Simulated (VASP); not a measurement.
Wanted: the native input for a VASP 6.6.1 run.

```
Task                   : relaxation of cell and atoms
Functional             : PBE
Potentials or basis    : VASP PAW PBE potentials, release 64 (Be, Al)
Cutoff                 : 600 eV
k mesh                 : 3 × 3 × 7
Occupations            : fermi-dirac, width 0.05 eV
Spin                   : no spin polarisation
Further INCAR settings : ALGO = Normal; EDIFF = 1e-06; IBRION = 2; EDIFFG = -0.02; NSW = 60; ISIF = 3
```

The structure of Be2Al5 lies in POSCAR:

```
Be2Al5
1.0
    6.4105600000      0.0000000000      0.0000000000
    0.0000000000      6.4105600000      0.0000000000
    0.0000000000      0.0000000000      2.6880600000
Be Al
2 5
Direct
    0.5000000000      0.0000000000      0.0000000000
    0.0000000000      0.5000000000      0.0000000000
    0.7906600000      0.7906600000      0.5000000000
    0.2093400000      0.2093400000      0.5000000000
    0.2093400000      0.7906600000      0.5000000000
    0.7906600000      0.2093400000      0.5000000000
    0.5000000000      0.5000000000      0.5000000000
```

The cell was built by a generator and needn't be a form met in nature.

One way to write it, as run:

INCAR

```
ALGO = Normal
EDIFF = 1E-6
EDIFFG = -0.02
ENCUT = 600
GGA = PE
IBRION = 2
ISIF = 3
ISMEAR = -1
LASPH = T
LCHARG = F
LREAL = F
LWAVE = F
NELM = 80
NSW = 60
PREC = Accurate
SIGMA = 0.05
```

KPOINTS

```
k-points
0
Gamma
  3 3 7
```

Potentials or basis: VASP PAW PBE potentials, release 64 (Be, Al).

Command:

```bash
$ cat potpaw_PBE.64/Be/POTCAR potpaw_PBE.64/Al/POTCAR > POTCAR
$ mpirun -np 1 vasp_std > vasp.out
```

Results of the run:

```yaml
Relaxed_volume: 15.81 Å³/atom
Relaxed_cell: a = 6.362 Å, b = 6.362 Å, c = 2.734 Å, α = 90.00°, β = 90.00°, γ = 90.00°
Space_group_after_relaxing_to_0.05_Å: P4/mmm (No. 123)
Energy_gained_by_relaxing: 1.8 meV/atom
Ionic_steps: 13
Pressure_after_relaxing: 0.0 GPa
Largest_force_after_relaxing: 0.009 eV/Å
```

Run time: 58 s on 1 thread of Intel(R) Xeon(R) 6975P-C (Granite Rapids), on a shared host, peak memory 0.25 GiB.

Checking the settings:

There is a warning in the output of the VASP run above:

```
Your highest band is occupied at some k-points! Unless you are
performing a calculation for an insulator or semiconductor, without
unoccupied bands, you have included TOO FEW BANDS!! Please increase
the parameter NBANDS in file INCAR to ensure that the highest band
is unoccupied at all k-points. It is always recommended to include
a few unoccupied bands to accelerate the convergence of
molecular-dynamics runs (even for insulators or semiconductors),
since the presence of unoccupied bands improves wavefunction
prediction and helps to suppress 'band-crossings'.
```

With 13 bands the highest one wasn't always empty. A run without an empty band can't tell whether further states should be occupied, and if they should, its results are off.

The run was repeated with this line in the INCAR, all else as before:

```
NBANDS = 19
```

The warning no longer appears.

|  | first run | second run |
| --- | --- | --- |
| relaxed volume per atom (Å³) | 15.81 | 15.81 |
| relaxed length of the first cell vector (Å) | 6.362 | 6.362 |
| relaxed length of the third cell vector (Å) | 2.734 | 2.734 |

Here the values hardly move, which could only be known by checking.

Both runs used VASP 6.6.1, the later one in a build with local bug fixes. The second took 113 s on one core of an Intel Xeon 6975P-C, on a shared host.
